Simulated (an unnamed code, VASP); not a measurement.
# GaAs: VASP beside the unnamed code, part 3 of 3

Wanted: the spread between two codes on one cell, functional and k mesh. The cell is taken from a series of runs on this material, whose earlier steps may have relaxed, scaled, displaced or heated it; both programs get it as it stands.

VASP 6.6.1 and the unnamed code.

So far: Set-up; the unnamed code: zone-centre phonons, LDA; VASP: zone-centre phonons, LDA.

## 3. VASP: zone-centre phonons, LDA (continued)

Level of this step: LDA; plane waves and PAW (Ga_d, As) (VASP).

Numbers of over 12 decimals in the logs are rounded to 6 here.

Parts of OUTCAR (step 3):

```text
ion  position               nearest neighbor table
   1  0.000  0.000  0.000-   5 2.43   6 2.43   7 2.43   8 2.43
   2  0.500  0.500  0.000-   5 2.43   6 2.43   7 2.43   8 2.43
   3  0.500  0.000  0.500-   5 2.43   6 2.43   7 2.43   8 2.43
   4  0.000  0.500  0.500-   5 2.43   6 2.43   7 2.43   8 2.43
   5  0.250  0.250  0.250-   1 2.43   2 2.43   3 2.43   4 2.43
   6  0.750  0.750  0.250-   1 2.43   2 2.43   3 2.43   4 2.43
   7  0.750  0.250  0.750-   1 2.43   2 2.43   3 2.43   4 2.43
   8  0.250  0.750  0.750-   1 2.43   2 2.43   3 2.43   4 2.43

  LATTYP: Found a simple cubic cell.
 ALAT       =     5.6028064624

 Subroutine GETGRP returns: Found 24 space group operations
 (whereof 24 operations were pure point group operations)

The static configuration has the point symmetry T_d .

 Found     20 irreducible k-points:

   k-points           NKPTS =     20   k-points in BZ     NKDIM =     20   number of bands    NBANDS=     44

   dimension x,y,z NGX =    42 NGY =   42 NGZ =   42
   dimension x,y,z NGXF=    84 NGYF=   84 NGZF=   84

   ENCUT  =  500.0 eV  36.75 Ry    6.06 a.u.  10.22 10.22 10.22*2*pi/ulx,y,z

   NELECT =      72.0000    total number of electrons

 k-points in reciprocal lattice and weights: Automatic mesh
   0.00000000  0.00000000  0.00000000       0.005
   0.16666667  0.00000000  0.00000000       0.028
   0.33333333  0.00000000  0.00000000       0.028
   0.50000000  0.00000000  0.00000000       0.014
   0.16666667  0.16666667  0.00000000       0.056
   0.33333333  0.16666667  0.00000000       0.111
   0.50000000  0.16666667  0.00000000       0.056
   0.33333333  0.33333333  0.00000000       0.056
   0.50000000  0.33333333  0.00000000       0.056
[...]
0.50000000  0.50000000  0.33333333       0.028
   0.50000000  0.50000000  0.50000000       0.005

 average (electrostatic) potential at core
       1 -67.2967       2 -67.2967       3 -67.2967       4 -67.2967       5 -53.5508
       6 -53.5508       7 -53.5508       8 -53.5508

  Total        0.3646616      0.3646616      0.3646616      0.0000000     -0.0000000      0.0000000
  in kB        3.3218783      3.3218783      3.3218783      0.0000000     -0.0000000      0.0000000
  external PRESSURE =       3.3218783 kB  Pullay stress =       0.0000000 kB

  energy-cutoff  :      500.00
  volume of cell :      175.88
      direct lattice vectors                 reciprocal lattice vectors
     5.602806462  0.000000000  0.000000000     0.178481982  0.000000000  0.000000000
     0.000000000  5.602806462  0.000000000     0.000000000  0.178481982  0.000000000
     0.000000000  0.000000000  5.602806462     0.000000000  0.000000000  0.178481982

 POSITION                                       TOTAL-FORCE (eV/Angst)
 -----------------------------------------------------------------------------------
      0.00000      0.00000      0.00000        -0.000000      0.000000     -0.000000
[...]
1 f  =    8.129358 THz    51.078261 2PiTHz  271.166186 cm-1    33.620307 meV
             X         Y         Z           dx          dy          dz
      0.000000  0.000000  0.000000    -0.019776    0.039156   -0.356651
      2.801403  2.801403  0.000000    -0.019776    0.039156   -0.356651
      2.801403  0.000000  2.801403    -0.019776    0.039156   -0.356651
      0.000000  2.801403  2.801403    -0.019776    0.039156   -0.356651
      1.400702  1.400702  1.400702     0.019134   -0.037885    0.345071
      4.202105  4.202105  1.400702     0.019134   -0.037885    0.345071
      4.202105  1.400702  4.202105     0.019134   -0.037885    0.345071
      1.400702  4.202105  4.202105     0.019134   -0.037885    0.345071

   2 f  =    8.129358 THz    51.078261 2PiTHz  271.166186 cm-1    33.620307 meV
             X         Y         Z           dx          dy          dz
      0.000000  0.000000  0.000000    -0.142670    0.326881    0.043799
      2.801403  2.801403  0.000000    -0.142670    0.326881    0.043799
      2.801403  0.000000  2.801403    -0.142670    0.326881    0.043799
      0.000000  2.801403  2.801403    -0.142670    0.326881    0.043799
      1.400702  1.400702  1.400702     0.138038   -0.316268   -0.042377
      4.202105  4.202105  1.400702     0.138038   -0.316268   -0.042377
      4.202105  1.400702  4.202105     0.138038   -0.316268   -0.042377
      1.400702  4.202105  4.202105     0.138038   -0.316268   -0.042377

   3 f  =    8.129358 THz    51.078261 2PiTHz  271.166186 cm-1    33.620307 meV
             X         Y         Z           dx          dy          dz
      0.000000  0.000000  0.000000    -0.329209   -0.144013    0.002443
      2.801403  2.801403  0.000000    -0.329209   -0.144013    0.002443
      2.801403  0.000000  2.801403    -0.329209   -0.144013    0.002443
      0.000000  2.801403  2.801403    -0.329209   -0.144013    0.002443
      1.400702  1.400702  1.400702     0.318520    0.139337   -0.002364
      4.202105  4.202105  1.400702     0.318520    0.139337   -0.002364
      4.202105  1.400702  4.202105     0.318520    0.139337   -0.002364
      1.400702  4.202105  4.202105     0.318520    0.139337   -0.002364

   4 f  =    7.663267 THz    48.149726 2PiTHz  255.619071 cm-1    31.692711 meV
             X         Y         Z           dx          dy          dz
      0.000000  0.000000  0.000000    -0.144795    0.074010   -0.164954
      2.801403  2.801403  0.000000     0.178299    0.212045    0.164954
      2.801403  0.000000  2.801403    -0.178299   -0.074010    0.295260
      0.000000  2.801403  2.801403     0.144795   -0.212045   -0.295260
      1.400702  1.400702  1.400702    -0.237175    0.243071    0.262677
      4.202105  4.202105  1.400702    -0.088721   -0.281241   -0.262677
      4.202105  1.400702  4.202105     0.088721   -0.243071    0.105417
      1.400702  4.202105  4.202105     0.237175    0.281241   -0.105417

   5 f  =    7.663267 THz    48.149726 2PiTHz  255.619071 cm-1    31.692711 meV
             X         Y         Z           dx          dy          dz
      0.000000  0.000000  0.000000    -0.281679    0.044651    0.285616
      2.801403  2.801403  0.000000    -0.195210    0.122213   -0.285616
      2.801403  0.000000  2.801403     0.195210   -0.044651    0.040352
      0.000000  2.801403  2.801403     0.281679   -0.122213   -0.040352
      1.400702  1.400702  1.400702    -0.280737    0.131943    0.093438
      4.202105  4.202105  1.400702     0.090632    0.411367   -0.093438
      4.202105  1.400702  4.202105    -0.090632   -0.131943    0.005074
      1.400702  4.202105  4.202105     0.280737   -0.411367   -0.005074

   6 f  =    7.663267 THz    48.149726 2PiTHz  255.619071 cm-1    31.692711 meV
             X         Y         Z           dx          dy          dz
      0.000000  0.000000  0.000000    -0.182167    0.246716    0.034427
      2.801403  2.801403  0.000000     0.176522   -0.301149   -0.034427
      2.801403  0.000000  2.801403    -0.176522   -0.246716   -0.022265
      0.000000  2.801403  2.801403     0.182167    0.301149    0.022265
      1.400702  1.400702  1.400702     0.024079   -0.029079   -0.107762
      4.202105  4.202105  1.400702     0.037935    0.035509    0.107762
      4.202105  1.400702  4.202105    -0.037935    0.029079    0.516408
      1.400702  4.202105  4.202105    -0.024079   -0.035509   -0.516408

   7 f  =    7.663267 THz    48.149726 2PiTHz  255.619071 cm-1    31.692711 meV
             X         Y         Z           dx          dy          dz
      0.000000  0.000000  0.000000     0.160117    0.326314    0.073629
      2.801403  2.801403  0.000000     0.059471    0.225587   -0.073629
      2.801403  0.000000  2.801403    -0.059471   -0.326314   -0.160059
      0.000000  2.801403  2.801403    -0.160117   -0.225587    0.160059
      1.400702  1.400702  1.400702    -0.265151   -0.258204   -0.114710
      4.202105  4.202105  1.400702    -0.363619    0.008032    0.114710
      4.202105  1.400702  4.202105     0.363619    0.258204    0.000046
      1.400702  4.202105  4.202105     0.265151   -0.008032   -0.000046

   8 f  =    7.663267 THz    48.149726 2PiTHz  255.619071 cm-1    31.692711 meV
             X         Y         Z           dx          dy          dz
      0.000000  0.000000  0.000000     0.198741    0.165939    0.036885
      2.801403  2.801403  0.000000    -0.213021   -0.126821   -0.036885
      2.801403  0.000000  2.801403     0.213021   -0.165939    0.296191
      0.000000  2.801403  2.801403    -0.198741    0.126821   -0.296191
      1.400702  1.400702  1.400702    -0.212016    0.155846   -0.401323
      4.202105  4.202105  1.400702     0.167450   -0.139576    0.401323
      4.202105  1.400702  4.202105    -0.167450   -0.155846   -0.067788
      1.400702  4.202105  4.202105     0.212016    0.139576    0.067788

   9 f  =    7.663267 THz    48.149726 2PiTHz  255.619071 cm-1    31.692711 meV
             X         Y         Z           dx          dy          dz
      0.000000  0.000000  0.000000     0.137681   -0.123403    0.317540
      2.801403  2.801403  0.000000     0.260024   -0.004700   -0.317540
      2.801403  0.000000  2.801403    -0.260024    0.123403    0.122207
      0.000000  2.801403  2.801403    -0.137681    0.004700   -0.122207
      1.400702  1.400702  1.400702    -0.177524   -0.337817    0.137309
      4.202105  4.202105  1.400702     0.323470   -0.115279   -0.137309
      4.202105  1.400702  4.202105    -0.323470    0.337817    0.002073
      1.400702  4.202105  4.202105     0.177524    0.115279   -0.002073

  10 f  =    7.102491 THz    44.626264 2PiTHz  236.913583 cm-1    29.373527 meV
             X         Y         Z           dx          dy          dz
      0.000000  0.000000  0.000000    -0.085037    0.456266    0.185985
      2.801403  2.801403  0.000000     0.085037   -0.456266    0.185985
      2.801403  0.000000  2.801403     0.085037    0.456266   -0.185985
      0.000000  2.801403  2.801403    -0.085037   -0.456266   -0.185985
      1.400702  1.400702  1.400702     0.000000   -0.000000   -0.000000
      4.202105  4.202105  1.400702    -0.000000    0.000000    0.000000
      4.202105  1.400702  4.202105    -0.000000   -0.000000    0.000000
      1.400702  4.202105  4.202105    -0.000000    0.000000    0.000000

  11 f  =    7.102491 THz    44.626264 2PiTHz  236.913583 cm-1    29.373527 meV
             X         Y         Z           dx          dy          dz
      0.000000  0.000000  0.000000     0.492365    0.071570    0.049543
      2.801403  2.801403  0.000000    -0.492365   -0.071570    0.049543
      2.801403  0.000000  2.801403    -0.492365    0.071570   -0.049543
      0.000000  2.801403  2.801403     0.492365   -0.071570   -0.049543
    [... 145 further lines ...]
      4.202105  1.400702  4.202105    -0.287056   -0.216108    0.004511
      1.400702  4.202105  4.202105    -0.287056   -0.216108    0.004511

 MACROSCOPIC STATIC DIELECTRIC TENSOR IONIC CONTRIBUTION
 ------------------------------------------------------
           1.841265     0.000000    -0.000000
           0.000000     1.841265    -0.000000
          -0.000000    -0.000000     1.841265
 ------------------------------------------------------

 ELASTIC MODULI CONTR FROM IONIC RELAXATION (kBar)
 Direction    XX          YY          ZZ          XY          YZ          ZX
 --------------------------------------------------------------------------------
 XX          -0.0000     -0.0000     -0.0000     -0.0000      0.0000      0.0000
 YY          -0.0000     -0.0000     -0.0000      0.0000     -0.0000     -0.0000
 ZZ          -0.0000     -0.0000     -0.0000     -0.0000     -0.0000      0.0000
 XY          -0.0000      0.0000     -0.0000   -221.7843      0.0000      0.0000
 YZ           0.0000     -0.0000     -0.0000      0.0000   -221.7843     -0.0000
 ZX           0.0000     -0.0000      0.0000     -0.0000     -0.0000   -221.7843
 --------------------------------------------------------------------------------

 PIEZOELECTRIC TENSOR IONIC CONTR  for field in x, y, z        (C/m^2)
          XX          YY          ZZ          XY          YZ          ZX
  --------------------------------------------------------------------------------
  x    -0.00000     0.00000     0.00000    -0.00000     0.60131     0.00000
  y    -0.00000     0.00000    -0.00000     0.00000     0.00000     0.60131
  z     0.00000    -0.00000     0.00000     0.60131    -0.00000    -0.00000
```

With a direct gap this small, the dielectric response converges slowly with the mesh, so tensor and charges are uncertain; a mesh that holds the point of the least gap tends to give too large a tensor.

## 4. Side by side

Known differences besides the potentials themselves: the two LDA forms differ slightly; fixed occupations in the unnamed code, narrow Gaussian smearing in VASP; VASP's response is taken on the typed mesh, the unnamed code refines its own for the field response alone; the data sets hold 112 valence electrons in the unnamed code (on its PAW soft_1 files) and 72 in VASP; the cutoff is 420 eV in the unnamed code and 500 eV in VASP; VASP's log shows a relativistic correction to its local exchange, the unnamed code's none. Total energies have different zeros and are not compared.

Both answers:

| quantity | unnamed code | VASP | difference |
| --- | --- | --- | --- |
| ε∞ xx | 14.79 | 21.24 | -30.37 % |
| ε∞ yy | 14.79 | 21.24 | -30.37 % |
| ε∞ zz | 14.79 | 21.24 | -30.37 % |
| Born charge of Ga1 (mean of the diagonal) (e) | 2.10 | 2.09 | +0.01 |
| Born charge of As5 (mean of the diagonal) (e) | -2.10 | -2.09 | -0.01 |
| optical mode 1 to 6 (cm⁻¹) | 75.3 | 73.2 | +2.91 % |
| optical mode 7 to 9 (cm⁻¹) | 220.9 | 222.5 | -0.68 % |
| optical mode 10 to 12 (cm⁻¹) | 236.2 | 236.9 | -0.32 % |
| optical mode 13 to 18 (cm⁻¹) | 253.7 | 255.6 | -0.77 % |
| optical mode 19 to 21 (cm⁻¹) | 268.9 | 271.2 | -0.85 % |

Modes are paired by rising frequency, not by their patterns, so a pair may set unlike modes beside each other; they are those without the splitting of longitudinal modes.

## 5. What came out

| Item | Value |
| --- | --- |
| difference in ε∞ xx (zone-centre phonons, LDA) | -30 % |

In words: The difference in ε∞ xx is -30 % (zone-centre phonons, LDA), beyond the 5 % picked in this series as the mark of a large difference. The data sets hold unlike numbers of valence electrons (112 in the unnamed code and 72 in VASP), so part of the differences may come from the potentials. What causes the difference of the zone-centre phonons, LDA pair stays open here. Such differences can come from data sets, numerical settings and the points named under the comparisons, not from the functional's error against experiment.

Wall times of the underlying runs (LDA, GaAs, 8 atoms, k-mesh 6×6×6), on shared hosts:

| program | run | cutoff | hardware | wall time |
| --- | --- | --- | --- | --- |
| VASP | DFPT phonons and dielectric response | 500 eV | 2 MPI ranks of Intel Xeon Platinum 8259CL at 2.50GHz (Skylake/Cascade Lake) | not given |
| unnamed code | DFPT phonons | 420 eV | 8 threads of Arm Neoverse N1 | 3 min |

## Going back: too coarse a k mesh for the dielectric tensor

The dielectric tensor of VASP's phonon run of GaAs at LDA comes from a 6×6×6 mesh. It converges far more slowly with the k mesh than the energy does, because the transitions with the least energy weigh most and often lie in a small part of the zone. VASP doesn't warn of that, so only denser meshes can show it.

The rerun has a denser mesh (without the modes, to save time). Changes to INCAR:

```diff
-IBRION = 8
-KPAR = 2
```

KPOINTS:

```
Automatic mesh
0
Gamma
24 24 24
0 0 0
```

VASP rounds the bands to 48 for these ranks. Before and after:

| run | k mesh | ε∞ xx | Born charge xx of the first Ga (e) | Born charge xx of the first As (e) |
| --- | --- | --- | --- | --- |
| first run | 6×6×6 | 21.237 | 2.090 | -2.090 |
| the same again | 6×6×6 | 21.237 | 2.090 | -2.090 |
| test | 9×9×9 | 15.591 | 2.051 | -2.051 |
| test | 12×12×12 | 14.371 | 2.045 | -2.045 |
| test | 18×18×18 | 13.852 | 2.043 | -2.043 |
| rerun | 24×24×24 | 13.764 | 2.043 | -2.043 |

The last two rows agree within 0.088 in ε∞ and 0.001 e, so these results are converged in this setting to about that. The first run was on 2 MPI ranks of Intel Xeon Platinum 8259CL at 2.50GHz (Skylake/Cascade Lake), shared host. The new runs used another build of VASP 6.6.1, and the rerun was on 8 MPI ranks of AMD EPYC (Zen 5) in a virtual machine, shared host.

ε∞ xx goes from 21.237 to 13.764 (-35.2 %). The new values replace the first ones. The other numbers above are still those of the first settings.

Beside the unnamed code, whose run is unchanged and keeps its own mesh (differences are the unnamed code less VASP):

| quantity | unnamed code | VASP, first | VASP, rerun | difference, first | difference, rerun |
| --- | --- | --- | --- | --- | --- |
| ε∞ xx | 14.787 | 21.237 | 13.764 | -6.451 | +1.022 |
| mean Born charge of the first Ga (e) | 2.096 | 2.090 | 2.043 | +0.005 | +0.053 |
| mean Born charge of the first As (e) | -2.096 | -2.090 | -2.043 | -0.005 | -0.053 |

The rerun lies closer to the unnamed code in some rows, and farther from it in others.

[Lines on the potential files, build, host, timing and source positions are cut from VASP's logs without a mark.]

[Logs are printed without paths, hosts, clocks, repeated set-up lines and the standing remarks that a program may print on its own settings, such as how far it seeks lower states.]

[Hosts, paths, dates, database ids (printed as entryN), source tags and the programs' standing remarks are cut or masked in the printed files.]

[VASP runs that did not converge can be left out without a line of their own.]
